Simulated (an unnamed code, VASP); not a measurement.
# SiC: VASP beside the unnamed code, part 2 of 2

Aim: how closely do two programs agree when they are given the same cell, functional and k mesh? The cell is taken from a series of runs on this material, whose earlier steps may have relaxed, scaled, displaced or heated it; both programs get it as it stands.

VASP 6.6.1 and the unnamed code.

So far: The structure; the unnamed code: zone-centre phonons, PBE; VASP: zone-centre phonons, PBE.

## 3. VASP: zone-centre phonons, PBE (continued)

Level of this step: PBE; plane waves and PAW (Si, C) (VASP).

Numbers of over 12 decimals in the logs are rounded to 6 here.

Parts of OUTCAR (step 3):

```text
ion  position               nearest neighbor table
   1  0.334  0.669  0.420-   2 1.77   2 1.77   2 1.78
   2  0.666  0.331  0.420-   1 1.77   1 1.77   1 1.78

  LATTYP: Found a base centered orthorhombic cell.
 ALAT       =     3.0346962947
 B/A-ratio  =     1.7673987833
 C/A-ratio  =     7.8426299335

 Subroutine GETGRP returns: Found  4 space group operations
 (whereof  2 operations were pure point group operations)

The static configuration has the point symmetry C_1h.
 The point group associated with its full space group is C_2v.

 Found     25 irreducible k-points:

   k-points           NKPTS =     25   k-points in BZ     NKDIM =     25   number of bands    NBANDS=     10

   dimension x,y,z NGX =    24 NGY =   28 NGZ =  192
   dimension x,y,z NGXF=    48 NGYF=   56 NGZF=  384

   ENCUT  =  600.0 eV  44.10 Ry    6.64 a.u.   6.06  6.15 47.53*2*pi/ulx,y,z

   NELECT =       8.0000    total number of electrons

 k-points in reciprocal lattice and weights: Automatic mesh
   0.00000000  0.00000000  0.00000000       0.012
   0.11111111  0.00000000  0.00000000       0.049
   0.22222222  0.00000000  0.00000000       0.049
   0.33333333  0.00000000  0.00000000       0.049
   0.44444444  0.00000000  0.00000000       0.049
   0.00000000  0.11111111  0.00000000       0.025
   0.11111111  0.11111111  0.00000000       0.049
   0.22222222  0.11111111  0.00000000       0.049
   0.33333333  0.11111111  0.00000000       0.049
[...]
0.00000000  0.44444444  0.00000000       0.025
   0.11111111  0.44444444  0.00000000       0.025

 dipolmoment           0.000000      0.000000      0.000000 electrons x Angstroem

 average (electrostatic) potential at core
       1 -92.2219       2 -56.6172

  Total        1.8637837      0.5601943     -0.0185541      0.0000000      0.0000000      0.0000000
  in kB       15.4167958      4.6338002     -0.1534752      0.0000000      0.0000000      0.0000000
  external PRESSURE =       6.6323736 kB  Pullay stress =       0.0000000 kB

  energy-cutoff  :      600.00
  volume of cell :      193.69
      direct lattice vectors                 reciprocal lattice vectors
     3.034696295  0.000000000  0.000000000     0.329522266  0.186444774  0.000000000
    -1.517348147  2.681759269  0.000000000     0.000000000  0.372889547  0.000000000
     0.000000000  0.000000000 23.800000000     0.000000000  0.000000000  0.042016807

 POSITION                                       TOTAL-FORCE (eV/Angst)
 -----------------------------------------------------------------------------------
      0.00000      1.79381     10.00000        -0.000000     -0.000498      0.000000
      1.51735      0.88795     10.00000         0.000000      0.000498      0.000000
 -----------------------------------------------------------------------------------
    total drift:                                0.000003     -0.000101      0.000001

 Eigenvectors and eigenvalues of the dynamical matrix
 ----------------------------------------------------

   1 f  =   30.727607 THz   193.067247 2PiTHz 1024.962635 cm-1   127.079113 meV
             X         Y         Z           dx          dy          dz
      0.000000  1.793811 10.000000    -0.547334   -0.000000    0.000000
      1.517348  0.887948 10.000000     0.836914    0.000000    0.000000

   2 f  =   30.651779 THz   192.590807 2PiTHz 1022.433289 cm-1   126.765515 meV
             X         Y         Z           dx          dy          dz
      0.000000  1.793811 10.000000     0.000000   -0.547242    0.000000
      1.517348  0.887948 10.000000    -0.000000    0.836974    0.000000

   3 f  =   12.739864 THz    80.046927 2PiTHz  424.956122 cm-1    52.687820 meV
             X         Y         Z           dx          dy          dz
      0.000000  1.793811 10.000000     0.000000    0.000000   -0.525469
      1.517348  0.887948 10.000000     0.000000    0.000000    0.850813

   4 f/i=    0.000629 THz     0.003950 2PiTHz    0.020972 cm-1     0.002600 meV
             X         Y         Z           dx          dy          dz
      0.000000  1.793811 10.000000     0.836914   -0.000000    0.000000
      1.517348  0.887948 10.000000     0.547334   -0.000000    0.000000

   5 f/i=    0.002755 THz     0.017313 2PiTHz    0.091913 cm-1     0.011396 meV
             X         Y         Z           dx          dy          dz
      0.000000  1.793811 10.000000     0.000000    0.836974    0.000000
      1.517348  0.887948 10.000000     0.000000    0.547242    0.000000

   6 f/i=    0.329903 THz     2.072840 2PiTHz   11.004368 cm-1     1.364367 meV
             X         Y         Z           dx          dy          dz
      0.000000  1.793811 10.000000     0.000000    0.000000    0.850813
      1.517348  0.887948 10.000000     0.000000    0.000000    0.525469

 ELASTIC MODULI CONTR FROM IONIC RELAXATION (kBar)
 Direction    XX          YY          ZZ          XY          YZ          ZX
 --------------------------------------------------------------------------------
 XX         -96.1214     83.9618      0.0007     -0.0000     -0.0000     -0.0000
 YY          83.9618    -73.3404     -0.0006     -0.0000      0.0000      0.0000
 ZZ           0.0007     -0.0006     -0.0000     -0.0000     -0.0000     -0.0000
 XY          -0.0000     -0.0000     -0.0000    -97.5708      0.0000      0.0000
 YZ          -0.0000      0.0000     -0.0000      0.0000     -0.0000     -0.0000
 ZX          -0.0000      0.0000     -0.0000      0.0000     -0.0000     -0.0000
 --------------------------------------------------------------------------------

 vacuum level on the upper side and lower side of the slab         1.403         1.403
```

## 4. Comparison

Known differences besides the potentials themselves: fixed occupations in the unnamed code, narrow Gaussian smearing in VASP; the unnamed code cuts the interaction across the vacuum, VASP repeats the sheet with a dipole correction (LDIPOL); the cutoff is 420 eV in the unnamed code and 600 eV in VASP. Total energies have different zeros and are not compared.

The two programs side by side:

| quantity | unnamed code | VASP | difference |
| --- | --- | --- | --- |
| optical mode 1 (cm⁻¹) | 418.3 | 425.0 | -1.57 % |
| optical mode 2 (cm⁻¹) | 1023.1 | 1022.4 | +0.06 % |
| optical mode 3 (cm⁻¹) | 1025.6 | 1025.0 | +0.06 % |

Modes are paired by rising frequency, not by their patterns, so a pair may set unlike modes beside each other; they are those without the splitting of longitudinal modes. Where the cell holds vacuum, a pressure given here is an average over it and none of the material.

## 5. Outcome

```
r.m.s. difference of the optical zone-centre modes, each program's sorted by frequency (zone-centre phonons, PBE) : 3.9 cm⁻¹
difference in optical mode 1 (zone-centre phonons, PBE)                                                           : -1.6 %
```

**Reading.** The r.m.s. difference of the optical zone-centre modes, each program's sorted by frequency is 3.9 cm⁻¹ (zone-centre phonons, PBE). Among the rows given in per cent, the largest difference of the zone-centre phonons, PBE pair is in optical mode 1, -1.6 %. What causes the difference of the zone-centre phonons, PBE pair stays open here. How closely two codes agree says nothing of how well the functional describes the real material.

What the underlying runs cost (DFPT phonons, PBE, SiC, 2 atoms, k-mesh 9×9×1), on shared hosts:

| program | cutoff | hardware | wall time |
| --- | --- | --- | --- |
| VASP | 600 eV | 2 MPI ranks of Intel Xeon Platinum 8259CL at 2.50GHz (Skylake/Cascade Lake) | not given |
| unnamed code | 420 eV | 4 threads of Arm Neoverse V2 | 6.3 s |

## Correction: the dipole correction in a response run

The input of VASP's phonon run of SiC at PBE combines linear response (IBRION = 8) with the dipole correction (LDIPOL). VASP doesn't warn of that, but in this version the combination can spoil the modes that move atoms along the normal. The modes show it: a free slab can be moved in any direction at no cost, so three of them must be zero, yet only two lie within 10 cm⁻¹ of zero.

The rerun leaves the dipole correction out. Changes to INCAR:

```diff
-LDIPOL = .TRUE.
-IDIPOL = 3
-DIPOL = 0.5 0.5 0.42
-LVHAR = .TRUE.
-KPAR = 2
+KPAR = 4
```

KPAR shares the k points among the ranks. The runs side by side:

| run | LDIPOL |
| --- | --- |
| first run | on |
| rerun | off |
| finite displacements | on |

The modes in cm⁻¹, with imaginary ones negative and each column sorted, so that a row need not be the same vibration throughout:

| no. | first run | rerun | finite displacements | unnamed code, unchanged |
| --- | --- | --- | --- | --- |
| 1 | -11.0 | -0.1 | 0.0 | 0.0 |
| 2 | -0.1 | 0.0 | 0.0 | 0.0 |
| 3 | 0.0 | 0.0 | 0.0 | 0.0 |
| 4 | 425.0 | 417.7 | 420.0 | 418.3 |
| 5 | 1022.4 | 1022.4 | 1022.5 | 1023.1 |
| 6 | 1025.0 | 1025.0 | 1025.1 | 1025.6 |

Finite displacements (IBRION = 6) are an independent check, and do work with the dipole correction. Row by row, the rerun and that check differ by at most 2.3 cm⁻¹. The first run was on 2 MPI ranks of Intel Xeon Platinum 8259CL at 2.50GHz (Skylake/Cascade Lake), shared host. The new runs used another build of VASP 6.6.1, on 4 MPI ranks of AMD EPYC (Zen 3) in a virtual machine, shared host.

Row by row, the first run and the rerun differ most at no. 1 (-11.0 against -0.1 cm⁻¹). Row by row, the rerun and the unnamed code differ by at most 0.7 cm⁻¹. The new values replace the first ones. The other numbers above are still those of the first settings.

[Lines on the potential files, build, host, timing and source positions are cut from VASP's logs without a mark.]

[Logs are printed without paths, hosts, clocks, repeated set-up lines and the standing remarks that a program may print on its own settings, such as how far it seeks lower states.]

[Hosts, paths, dates, database ids (printed as entryN), source tags and the programs' standing remarks are cut or masked in the printed files.]

[VASP runs that did not converge can be left out without a line of their own.]
